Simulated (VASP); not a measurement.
# Fe (P6_3/mmc) in VASP: a series of runs

The runs below take Fe through single point, relaxation of cell and atoms, with BLYP.

All numbers are computed with VASP 6.6.1; they aren't measurements. Logs are shortened: lines on timing, memory, paths and dates and some standing lists are left out, and cuts for length are marked.

## (1) The cell of the first run

It takes space group P6_3/mmc (No. 194, hexagonal). Conventional cell: a = 2.580 Å, b = 2.580 Å, c = 8.295 Å, α = 90.00°, β = 90.00°, γ = 120.00°. Fe (site symmetry -3m) has 12 Fe at 2.55 to 2.58 Å within 3.4 Å. Within 3.4 Å of Fe (site symmetry -6m2) lie 12 Fe at 2.55 to 2.58 Å.

This isn't the form of Fe at room conditions, which is bcc.

## (2) Single point, BLYP (11.96 Å³/atom)

Input file INCAR:

```
PREC     = Accurate       # precision mode
ENCUT    = 520            # plane-wave cutoff, eV
EDIFF    = 1E-7           # SCF threshold, eV
ISMEAR   = -1             # smearing method
SIGMA    = 0.1            # smearing width, eV
LREAL    = False          # projectors in reciprocal space
LASPH    = True           # aspherical terms in the spheres
NELM     = 60             # most SCF steps
ALGO     = Normal         # electronic algorithm
ISIF     = 2              # what is computed and relaxed
LWAVE    = False          # write WAVECAR
LCHARG   = True           # write CHGCAR
GGA      = B5             # functional
ALDAX    = 1.0          
AGGAX    = 1.0          
AGGAC    = 1.0          
ALDAC    = 0.0          
LELF     = True           # ELF
LVHAR    = True         
NBANDS   = 24             # bands
```

Input file KPOINTS:

```
Automatic mesh
0
Gamma
  16 16 5
```

Input file POSCAR:

```
Fe
1.0
    2.5802113895      0.0000000000      0.0000000000
   -1.2901056948      2.2345286104      0.0000000000
    0.0000000000      0.0000000000      8.2953331149
Fe
4
Direct
    0.0000000000      0.0000000000      0.0000000000
    0.0000000000      0.0000000000      0.5000000000
    0.3333333333      0.6666666667      0.2500000000
    0.6666666667      0.3333333333      0.7500000000
```

Potentials or basis: VASP PAW PBE potentials, release 64 (Fe).

The run is started by

```
> cat potpaw_PBE.64/Fe/POTCAR > POTCAR
> mpirun -np 1 vasp_std > vasp.out
```

OUTCAR:

```text
PREC = Accurate
   ENCUT = 520
   EDIFF = 1E-7
   ISMEAR = -1
   LREAL = False
   LASPH = True
   NELM = 60
   ISIF = 2
   GGA = B5

 ion  position               nearest neighbor table
   1  0.000  0.000  0.000-   3 2.55   4 2.55   3 2.55   4 2.55   4 2.55   3 2.55
   2  0.000  0.000  0.500-   3 2.55   4 2.55   3 2.55   4 2.55   4 2.55   3 2.55
   3  0.333  0.667  0.250-   1 2.55   2 2.55   1 2.55   2 2.55   1 2.55   2 2.55
   4  0.667  0.333  0.750-   1 2.55   2 2.55   1 2.55   2 2.55   1 2.55   2 2.55

  LATTYP: Found a hexagonal cell.
 ALAT       =     2.5802113895
 C/A-ratio  =     3.2149819773

  Lattice vectors:

 A1 = (   2.5802113895,   0.0000000000,   0.0000000000)
 A2 = (  -1.2901056948,   2.2345286104,   0.0000000000)
 A3 = (   0.0000000000,   0.0000000000,   8.2953331149)

Analysis of symmetry for initial positions (statically):
=====================================================================
 Subroutine PRICEL returns:
 Original cell was already a primitive cell.

 Routine SETGRP: Setting up the symmetry group for a
 hexagonal supercell.

 Subroutine GETGRP returns: Found 24 space group operations
 (whereof 12 operations were pure point group operations)
 out of a pool of 24 trial point group operations.

The static configuration has the point symmetry D_3d.
 The point group associated with its full space group is D_6h.

Analysis of symmetry for dynamics (positions and initial velocities):
=====================================================================
 Subroutine PRICEL returns:
 Original cell was already a primitive cell.

 Routine SETGRP: Setting up the symmetry group for a
 hexagonal supercell.

 Subroutine GETGRP returns: Found 24 space group operations
 (whereof 12 operations were pure point group operations)
 out of a pool of 24 trial point group operations.

The dynamic configuration has the point symmetry D_3d.
 The point group associated with its full space group is D_6h.

 Subroutine INISYM returns: Found 24 space group operations
 (whereof 12 operations are pure point group operations),
 and found     1 'primitive' translations

----------------------------------------------------------------------------------------

                                     Primitive cell

  volume of cell :      47.8272

  direct lattice vectors                    reciprocal lattice vectors
     2.580211390  0.000000000  0.000000000     0.387565144  0.223760841  0.000000000
[... 90 lines left out ...]
   EDIFF  = 0.1E-06   stopping-criterion for ELM
   LREAL  =      F    real-space projection
   EDIFFG = 0.1E-05   stopping-criterion for IOM
   NSW    =      0    number of steps for IOM
   IBRION =     -1    ionic relax: 0-MD 1-quasi-New 2-CG
   NFREE  =      0    steps in history (QN), initial steepest desc. (CG)
   ISIF   =      2    stress and relaxation
   ISYM   =      2    0-nonsym 1-usesym 2-fastsym
   POTIM  = 0.5000    time-step for ionic-motion
   TEBEG  =    0.0;   TEEND  =   0.0 temperature during run
   PSTRESS=    0.0 pullay stress
   NELECT =      32.0000    total number of electrons
   NUPDOWN=      -1.0000    fix difference up-down
   EMIN   =  10.00;   EMAX   =-10.00  energy-range for DOS
   EFERMI =   0.00;   METHOD = LEGACY
   ISMEAR =    -1;   SIGMA  =   0.10  broadening in eV -4-tet -1-fermi 0-gaus
   EFERMI_NEDOS =   21; number of points for ismear=-14 and -15
   IALGO  =     38    algorithm
   IMIX   =      4    mixing-type and parameters
     AMIX     =   0.40;   BMIX     =  1.00
     AMIX_MAG =   1.60;   BMIX_MAG =  1.00
  volume/ion in A,a.u.               =      11.96        80.69
  Fermi-wavevector in a.u.,A,eV,Ry     =   1.431858  2.705818 27.894882  2.050216
  Thomas-Fermi vector in A             =   2.551548
   LORBIT       =      0    0 simple, 1 ext, 2 COOP (PROOUT), +10 PAW based schemes
   GGA     = B5    functional components
   LHFCALC =     F    Hartree Fock is set to
   AEXX    =    0.0000 exact exchange contribution
   IVDW    =     0    specifies the selected vdW correction
   LEPSILON=     F    determine dielectric tensor
   LRPA    =     F    only Hartree local field effects (RPA)
 non-spin polarized calculation
  energy-cutoff  :      520.00
  volume of cell :       47.83
 maximum number of plane-waves:      1304
 NGX is ok and might be reduce to    20
   NGX =  9   NGY =  9   NGZ = 31

 number of electron      31.9999997 magnetization

 Free energy of the ion-electron system (eV)
  ---------------------------------------------------
  ext. energy  EPLUGINS =         0.00000000
  ---------------------------------------------------
  free energy    TOTEN  =       -27.74850808 eV

  energy without entropy =      -27.46524056  energy(sigma->0) =      -27.60687432

 E-fermi :   5.6953     XC(G=0): -12.2631

 val. band max:        5.6952383206   @ k =   0.0625   0.0000   0.0000
 cond. band min:       5.6969239078   @ k =   0.0625   0.0000   0.2000
 fundamental gap:      0.0016855871
 Fermi energy:         5.6952786911

 k-point     1 :       0.0000    0.0000    0.0000
  band No.  band energies     occupation
      1      -2.1225      2.00000
      2       0.0302      2.00000
      3       0.0351      2.00000
      4       1.6933      2.00000
      5       4.0152      2.00000
      6       4.0211      2.00000
[... 637 lines left out ...]
     23       8.0414      0.00000
     24      13.7653      0.00000

 [... further k-points ...]

------------------------ aborting loop because EDIFF is reached ----------------------------------------

  FORCE on cell =-STRESS in cart. coord.  units (eV):
  Direction    XX          YY          ZZ          XY          YZ          ZX
  --------------------------------------------------------------------------------------
  -------------------------------------------------------------------------------------
  Total       -6.3845748     -6.3845748     -6.5554290      0.0000000      0.0000000     -0.0000000
  in kB     -213.8786936   -213.8786936   -219.6021869      0.0000000      0.0000000     -0.0000000
  external PRESSURE =    -215.7865247 kB  Pullay stress =       0.0000000 kB

 VOLUME and BASIS-vectors are now :
 -----------------------------------------------------------------------------
  energy-cutoff  :      520.00
  volume of cell :       47.83
      direct lattice vectors                 reciprocal lattice vectors
     2.580211390  0.000000000  0.000000000     0.387565144  0.223760841  0.000000000
    -1.290105695  2.234528610  0.000000000     0.000000000  0.447521681  0.000000000
     0.000000000  0.000000000  8.295333115     0.000000000  0.000000000  0.120549710

 POSITION                                       TOTAL-FORCE (eV/Angst)
 -----------------------------------------------------------------------------------
      0.00000      0.00000      0.00000         0.000000      0.000000      0.000000
      0.00000      0.00000      4.14767         0.000000      0.000000      0.000000
     -0.00000      1.48969      2.07383         0.000000     -0.000000      0.000000
      1.29011      0.74484      6.22150        -0.000000      0.000000      0.000000
 -----------------------------------------------------------------------------------
    total drift:                                0.000000     -0.000000      0.000000

  FREE ENERGIE OF THE ION-ELECTRON SYSTEM (eV)
  ---------------------------------------------------
  free  energy   TOTEN  =       -27.7485080785 eV

  energy  without entropy=      -27.4652405621  energy(sigma->0) =      -27.60687432
```

Wall time 3.1 min (1 thread of Intel Xeon 8259CL, shared host); peak memory 0.22 GiB.

What came out:

| Property | Result |
| --- | --- |
| Free energy | -27.7485 eV |
| Pressure | -21.6 GPa |
| Band gap on the k mesh | zero (bands 16 and 17 overlap by 1.42 eV) |

Caveat: the cell stands under tension; the PAW data sets were made with another functional, which shifts forces and pressure a little; the run has no spin polarisation. Spin polarisation is off, so any magnetic state and its effect on volume and gap are missing.

## (3) Single point, BLYP

This run uses another cell than the first one, of 10.68 Å³/atom.

Input file INCAR:

```
PREC = Accurate
ENCUT = 520
EDIFF = 1E-6
ISMEAR = -1
SIGMA = 0.1
LREAL = False
LASPH = True
NELM = 100
ALGO = Normal
ISIF = 2
LWAVE = False
LCHARG = True
GGA = B5
ALDAX = 1.0
AGGAX = 1.0
AGGAC = 1.0
ALDAC = 0.0
LELF = True
LVHAR = True
NBANDS = 24
```

Input file KPOINTS:

```
regular mesh
0
Gamma
  19 19 6
```

Input file POSCAR:

```
Fe
1.0
    2.4845588063      0.0000000000      0.0000000000
   -1.2422794032      2.1516910434      0.0000000000
    0.0000000000      0.0000000000      7.9878117839
Fe
4
Direct
    0.0000000000      0.0000000000      0.0000000000
    0.0000000000      0.0000000000      0.5000000000
    0.3333333333      0.6666666667      0.2500000000
    0.6666666667      0.3333333333      0.7500000000
```

Potentials or basis: VASP PAW PBE potentials, release 64 (Fe).

The run is started by

```
> cat potpaw_PBE.64/Fe/POTCAR > POTCAR
> mpirun -np 1 vasp_std > vasp.out
```

Wall time 3.7 min (1 thread of Intel Xeon 8259CL, shared host); peak memory 0.24 GiB.

It converged, with:

| Quantity | Value |
| --- | --- |
| Free energy | -28.1320 eV |
| Pressure | 0.1 GPa |
| Band gap on the k mesh | zero (bands 16 and 17 overlap by 1.61 eV) |

Levels at points of the mesh, in eV from the Fermi level:
| k point | band 13 | band 14 | band 15 | band 16 | band 17 | band 18 | band 19 | band 20 |
| --- | --- | --- | --- | --- | --- | --- | --- | --- |
| (0.00, 0.00, 0.00) | -1.32 | -1.25 | -1.25 | -0.46 | -0.46 | -0.03 | -0.03 | 0.31 |
| (0.00, 0.00, 0.50) | -1.43 | -1.43 | -0.97 | -0.97 | -0.22 | -0.22 | -0.22 | -0.22 |

Caveat: the PAW data sets were made with another functional, which shifts forces and pressure a little; the run has no spin polarisation.

## (4) Relaxation of cell and atoms, BLYP

This run uses another cell than the first one, of 11.78 Å³/atom.

Input file INCAR:

```
AGGAC = 1.0
AGGAX = 1.0
ALDAC = 0.0
ALDAX = 1.0
ALGO = Normal
EDIFF = 1E-7
EDIFFG = -0.01
ENCUT = 600
GGA = B5
IBRION = 2
ISIF = 3
ISMEAR = -1
LASPH = True
LCHARG = False
LREAL = False
LWAVE = False
NELM = 80
NSW = 80
PREC = Accurate
SIGMA = 0.1
```

Input file KPOINTS:

```
k-points
0
Gamma
  14 14 4
```

Input file POSCAR:

```
Fe
1.0
    2.5537576109      0.0000000000      0.0000000000
   -1.2768788055      2.2116189662      0.0000000000
    0.0000000000      0.0000000000      8.3405723573
Fe
4
Direct
    0.0000000000      0.0000000000      0.0000000000
    0.0000000000      0.0000000000      0.5000000000
    0.3333333333      0.6666666667      0.2500000000
    0.6666666667      0.3333333333      0.7500000000
```

The run is started by

```
> cat potpaw_PBE.64/Fe/POTCAR > POTCAR
> mpirun -np 1 vasp_std > vasp.out
```

Run time: 16 min. Hardware: 1 thread of Intel Xeon 8259CL, shared host; peak memory 0.22 GiB.

The run converged. Its results:

```
Free energy                           : -28.1350 eV
Relaxed volume                        : 10.68 Å³/atom
Relaxed cell                          : a = 2.485 Å, b = 2.485 Å, c = 7.987 Å, α = 90.00°, β = 90.00°, γ = 120.00°
Space group after relaxing (to 0.1 Å) : P6_3/mmc (No. 194)
Energy gained by relaxing             : 75.6 meV/atom
Ionic steps                           : 9
Pressure after relaxing               : 0.0 GPa
```

Step by step:
| step | energy change (eV) | largest force (eV/Å) | pressure (GPa) | volume (Å³) |
| --- | --- | --- | --- | --- |
| 1 | 0.0000 | 0.0000 | -19.48 | 47.11 |
| 2 | 0.2042 | 0.0000 | 38.55 | 38.00 |
| 3 | -0.2999 | 0.0000 | -0.51 | 42.79 |
| 4 | -0.3001 | 0.0000 | 0.06 | 42.69 |
| 5 | -0.3001 | 0.0000 | 0.56 | 42.61 |
| 6 | -0.3022 | 0.0000 | 0.49 | 42.62 |
| 7 | -0.3022 | 0.0000 | 0.46 | 42.62 |
| 8 | -0.3021 | 0.0000 | -0.52 | 42.79 |
| 9 | -0.3023 | 0.0000 | 0.00 | 42.70 |

Final structure:
```cif
data_structure
_symmetry_space_group_name_H-M 'P 1'
_symmetry_Int_Tables_number 1
_cell_length_a 2.4847
_cell_length_b 2.4847
_cell_length_c 7.9869
_cell_angle_alpha 90.000
_cell_angle_beta 90.000
_cell_angle_gamma 120.000
_cell_volume 42.70
loop_
_atom_site_label
_atom_site_type_symbol
_atom_site_fract_x
_atom_site_fract_y
_atom_site_fract_z
_atom_site_occupancy
Fe1 Fe 0.00000 0.00000 0.00000 1
Fe2 Fe 0.00000 0.00000 0.50000 1
Fe3 Fe 0.33333 0.66667 0.25000 1
Fe4 Fe 0.66667 0.33333 0.75000 1
```

Levels at points of the mesh, in eV from the Fermi level:
```csv
k point,band 12,band 13,band 14,band 15,band 16,band 17,band 18,band 19,band 20
"(0.00, 0.00, 0.00)",-1.31,-1.31,-1.24,-1.24,-0.45,-0.45,-0.03,-0.03,0.31
"(0.50, 0.00, 0.00)",-0.55,-0.52,0.84,0.85,0.93,0.93,1.03,1.07,1.10
"(0.00, 0.00, 0.50)",-1.43,-1.43,-1.43,-0.97,-0.97,-0.22,-0.22,-0.22,-0.22
"(0.50, 0.00, 0.50)",-0.85,-0.34,-0.34,0.47,0.47,0.87,0.87,1.02,1.02
```

Caveat: the highest band isn't always empty, so the run may have too few bands; the PAW data sets were made with another functional, which shifts forces and pressure a little; the run has no spin polarisation. Spin polarisation is off, so any magnetic state and its effect on volume and gap are missing.

## (5) Summary

```csv
task,cell,k mesh,cutoff (eV),gap on the mesh (eV),pressure (GPa)
single point,"a = 2.580, b = 2.580, c = 8.295 Å, angles 90.0, 90.0, 120.0°, 4 atoms",16 × 16 × 5,520,none,-21.6
single point,"a = 2.485, b = 2.485, c = 7.988 Å, angles 90.0, 90.0, 120.0°, 4 atoms",19 × 19 × 6,520,none,0.1
relaxation of cell and atoms,"relaxed from a = 2.554, b = 2.554, c = 8.341 Å, angles 90.0, 90.0, 120.0°, 4 atoms",14 × 14 × 4,600,-,0.0
```

Alike in all rows: level BLYP; potentials or basis VASP PAW PBE potentials, release 64 (Fe); no spin polarisation; smearing fermi-dirac 0.1 eV.

Caveats: the PAW data sets were made with another functional, which shifts forces and pressure a little; the run has no spin polarisation; the cell stands under tension (at least some runs); the highest band isn't always empty, so the run may have too few bands (at least some runs).

Total energies depend on the potentials used, so only differences within one code and one set of settings carry meaning.

A closer look at the VASP input:

There is a warning in the output of one of the VASP runs behind these results (Fe, BLYP, 14×14×4 mesh):

```
Your highest band is occupied at some k-points! Unless you are
performing a calculation for an insulator or semiconductor, without
unoccupied bands, you have included TOO FEW BANDS!! Please increase
the parameter NBANDS in file INCAR to ensure that the highest band
is unoccupied at all k-points. It is always recommended to include
a few unoccupied bands to accelerate the convergence of
molecular-dynamics runs (even for insulators or semiconductors),
since the presence of unoccupied bands improves wavefunction
prediction and helps to suppress 'band-crossings'.
```

With 20 bands the highest one wasn't always empty. A run without an empty band can't tell whether further states should be occupied, and if they should, its results are off.

So the calculation was run again with this line in the INCAR, all else as before:

```
NBANDS = 28
```

The warning no longer appears.

|  | first run | second run |
| --- | --- | --- |
| energy per atom, σ → 0 (eV) | -7.0041 | -7.0038 |
| relaxed volume per atom (Å³) | 10.68 | 10.68 |
| relaxed length of the first cell vector (Å) | 2.485 | 2.485 |
| relaxed length of the third cell vector (Å) | 7.987 | 7.987 |

Here the values hardly move, which could only be known by checking.

Both runs used VASP 6.6.1, the later one in a build with local bug fixes. The second took 5.6 min on one core of an Intel Xeon 6975P-C, on a shared host.
